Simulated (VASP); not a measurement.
# Si6C: relaxation of cell and atoms with PBE

The system is Si6C.

```xyz
7
Lattice="4.8589 0.0000 0.0000 -2.4295 4.2080 0.0000 0.0000 0.0000 4.1173" Properties=species:S:1:pos:R:3 pbc="T T T"
Si   -0.8105    1.4038    2.0586
Si    1.6190    2.8041    2.0586
Si    1.6210    0.0000    2.0586
Si   -1.6190    2.8041    2.0586
Si    0.8105    1.4038    2.0586
Si    3.2379    0.0000    2.0586
C     0.0000    0.0000    0.0000
```

The cell was generated, and may not be a known phase.

```json
{"Program": "VASP 6.6.1", "Task": "relaxation of cell and atoms", "Functional": "PBE", "Potentials or basis": "VASP PAW PBE potentials, release 64 (Si, C)", "Cutoff": "600 eV", "k mesh": "4 × 4 × 4", "Occupations": "gaussian, width 0.2 eV", "Spin": "no spin polarisation", "Dipole correction": "no", "Further INCAR settings": "ALGO = Normal; EDIFF = 1e-07; IBRION = 2; EDIFFG = -0.08; NSW = 36; ISIF = 3"}
```

| Quantity | Value |
| --- | --- |
| Relaxed volume | 16.87 Å³/atom |
| Relaxed cell | a = 7.057 Å, b = 7.057 Å, c = 2.738 Å, α = 90.00°, β = 90.00°, γ = 120.00° |
| Space group after relaxing (to 0.1 Å) | P6/mmm (No. 191) |
| Energy gained by relaxing | 8686.4 meV/atom |
| Ionic steps | 28 |
| Pressure after relaxing | -0.3 GPa |
| Largest force after relaxing | 0.048 eV/Å |

Forces on the atoms (eV/Å):
```
Si   0.024 -0.041  0.000
Si   0.024  0.041  0.000
Si  -0.048  0.000  0.000
Si  -0.024  0.041  0.000
Si  -0.024 -0.041  0.000
Si   0.048  0.000  0.000
C    0.000  0.000  0.000
```

Stress tensor (GPa, compression positive):
```
-0.43  0.00  0.00
 0.00 -0.43  0.00
 0.00  0.00 -0.09
```

Step by step:
```
step  energy change (eV)  largest force (eV/Å)  pressure (GPa)  volume (Å³)
   1              0.0000                0.0058          278.22        84.18
   2            -34.8164                0.2713           -5.48       520.76
   3            -36.5662                0.3396           -6.16       475.10
   4            -38.4639                0.4112           -6.95       432.62
   5            -53.8726                0.8256          -12.09       225.82
   6            -57.7763                0.4246           10.50       146.68
   7            -57.8062                0.6381           -9.04       180.36
   8            -58.5179                0.5405           -4.43       166.11
   9            -58.5712                0.5052           -1.17       160.43
  10            -58.5739                0.5160           -2.27       162.20
  11            -58.7798                0.1000           -1.95       156.95
  12            -58.9835                0.9537           -0.99       149.05
  13            -59.2514                2.5592            3.20       133.22
  14            -59.1929                1.9812            1.12       138.99
  15            -59.2501                2.0020            1.11       138.19
  16            -59.4164                2.0627            1.11       135.76
  17            -59.7030                2.1318            1.21       130.79
  18            -59.8893                2.1566            5.19       120.45
  19            -60.1066                1.8686            3.28       121.41
  20            -60.5490                0.9456           -1.64       124.28
  21            -60.4253                0.5719           -8.01       129.98
  22            -60.6426                0.1478           -4.96       126.78
  23            -60.6460                0.2609           -4.49       126.37
  24            -60.7061                0.1823           -3.78       124.57
  25            -60.7966                0.0534           -1.45       119.72
  26            -60.8013                0.1291           -0.66       118.33
  27            -60.8013                0.1203           -0.75       118.49
  28            -60.8046                0.0477           -0.32       118.10
```

Final structure:
```
Si C
1.0
     7.05721    0.00000    0.00000
    -3.52860    6.11172    0.00000
     0.00000    0.00000    2.73823
Si C
6 1
Cartesian
  5.9004 2.0037 1.3691
  2.3718 4.1081 1.3691
  2.3136 0.0000 1.3691
  -2.3718 4.1081 1.3691
  1.1568 2.0037 1.3691
  1.2150 6.1117 1.3691
  0.0000 0.0000 0.0000
```

Levels at points of the mesh, in eV from the Fermi level:
```csv
k point,band 11,band 12,band 13,band 14,band 15,band 16
"(0.00, 0.00, 0.00)",-2.44,-1.77,-1.77,1.31,2.73,2.73
"(0.50, 0.00, 0.00)",-1.79,-0.48,0.52,0.78,1.34,2.69
"(0.00, 0.00, 0.50)",-3.43,-3.43,-2.94,-0.67,-0.67,1.15
"(0.50, 0.00, 0.50)",-2.97,-2.17,-1.96,-1.79,-1.56,-1.27
```

Run time: 12 min on 1 thread of Intel(R) Xeon(R) Processor (Emerald Rapids) (shared host), peak memory 0.24 GiB.

Caveat: the k points lie up to 0.57 Å⁻¹ apart in the final cell; the volume moved by over 15 % at a fixed basis, so the end points are rough; the highest band isn't always empty, so the run may have too few bands; the relaxation stopped at a loose force limit of 0.08 eV/Å, so its end isn't a converged minimum.

Checking the settings:

There is a warning in the output of the VASP run above:

```
Your highest band is occupied at some k-points! Unless you are
performing a calculation for an insulator or semiconductor, without
unoccupied bands, you have included TOO FEW BANDS!! Please increase
the parameter NBANDS in file INCAR to ensure that the highest band
is unoccupied at all k-points. It is always recommended to include
a few unoccupied bands to accelerate the convergence of
molecular-dynamics runs (even for insulators or semiconductors),
since the presence of unoccupied bands improves wavefunction
prediction and helps to suppress 'band-crossings'.
```

With 18 bands the highest one wasn't always empty. A run without an empty band can't tell whether further states should be occupied, and if they should, its results are off.

So the calculation was run again with this line in the INCAR, and nothing else changed:

```
NBANDS = 26
```

The warning no longer appears.

|  | first run | second run |
| --- | --- | --- |
| relaxed volume per atom (Å³) | 16.87 | 16.87 |
| relaxed length of the first cell vector (Å) | 7.057 | 7.058 |
| relaxed length of the third cell vector (Å) | 2.738 | 2.738 |

Here the values hardly move, which could only be known by checking.

Both runs used VASP 6.6.1, the later one in a build with local bug fixes. The second took 7.7 min on one core of an Intel Xeon 6975P-C, on a shared host.

Command line:

```sh
cat potpaw_PBE.64/Si/POTCAR potpaw_PBE.64/C/POTCAR > POTCAR
mpirun -np 1 vasp_std > vasp.out
```
